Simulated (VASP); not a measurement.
The system is Fe.

```
CELL_PARAMETERS angstrom
2.55376 0.00000 0.00000
-1.27688 2.21162 0.00000
0.00000 0.00000 8.34057
ATOMIC_POSITIONS crystal
Fe 0.00000 0.00000 0.00000
Fe 0.00000 0.00000 0.50000
Fe 0.33333 0.66667 0.25000
Fe 0.66667 0.33333 0.75000
```

This isn't the form of Fe at room conditions, which is bcc.

```yaml
Program: VASP 6.6.1
Task: relaxation of cell and atoms
Functional: r2SCAN
Potentials_or_basis: VASP PAW PBE potentials, release 64 (Fe)
Cutoff: 600 eV
k_mesh: 14 × 14 × 4
Occupations: fermi-dirac, width 0.1 eV
Spin: no spin polarisation
```

At the start: pressure -36.0 GPa; volume 11.78 Å³/atom.

**Question.** How do energy, volume and symmetry change on relaxing?

**Answer.** Over 7 steps the energy falls by 245.0 meV/atom and the volume is 9.93 Å³/atom (-15.7 %); space group P6_3/mmc (No. 194, to 0.1 Å) before and after.

Step by step:
```tsv
step	energy change (eV)	largest force (eV/Å)	pressure (GPa)	volume (Å³)
1	0.0000	0.0000	-35.99	47.11
2	1.7900	0.0000	131.02	31.27
3	-0.9734	0.0000	-3.25	40.16
4	-0.9776	0.0000	-0.89	39.86
5	-0.9781	0.0000	0.16	39.72
6	-0.9800	0.0000	0.09	39.73
7	-0.9801	0.0000	0.11	39.73
```

Final structure:
```yaml
crystal:
  lattice:
    - [2.42482, 0.00000, 0.00000]
    - [-1.21241, 2.09995, 0.00000]
    - [0.00000, 0.00000, 7.80203]
  atoms:
    - { symbol: Fe, position: [0.00000, 0.00000, 0.00000] }
    - { symbol: Fe, position: [0.00000, 0.00000, 0.50000] }
    - { symbol: Fe, position: [0.33333, 0.66667, 0.25000] }
    - { symbol: Fe, position: [0.66667, 0.33333, 0.75000] }
```

Caveat: the volume moved by over 15 % at a fixed basis, so the end points are rough; the highest band isn't always empty, so the run may have too few bands; the PAW data sets were made with another functional, which shifts forces and pressure a little; the run has no spin polarisation.

Run time: the r2SCAN cell relaxation behind this (4 atoms in its input) took 15 min (wall time) on one MPI rank of Intel Xeon 6975P-C (Granite Rapids). Launch command: `mpirun -np 1 vasp_std > vasp.out`. The host was shared with other jobs, which can slow a run.

Follow-up:

The output of the VASP run above holds a warning:

```
Your highest band is occupied at some k-points! Unless you are
performing a calculation for an insulator or semiconductor, without
unoccupied bands, you have included TOO FEW BANDS!! Please increase
the parameter NBANDS in file INCAR to ensure that the highest band
is unoccupied at all k-points. It is always recommended to include
a few unoccupied bands to accelerate the convergence of
molecular-dynamics runs (even for insulators or semiconductors),
since the presence of unoccupied bands improves wavefunction
prediction and helps to suppress 'band-crossings'.
```

With 20 bands the highest one wasn't always empty. A run without an empty band can't tell whether further states should be occupied, and if they should, its results are off.

The run was repeated with this line in the INCAR, and nothing else changed:

```
NBANDS = 28
```

The warning no longer appears.

|  | first run | second run |
| --- | --- | --- |
| relaxed volume per atom (Å³) | 9.93 | 9.93 |
| relaxed length of the first cell vector (Å) | 2.425 | 2.425 |
| relaxed length of the third cell vector (Å) | 7.802 | 7.802 |

Here the values hardly move, which could only be known by checking.

Both runs used VASP 6.6.1, the later one in a build with local bug fixes. The second took 15 min on one core of an Intel Xeon 6975P-C, on a shared host.
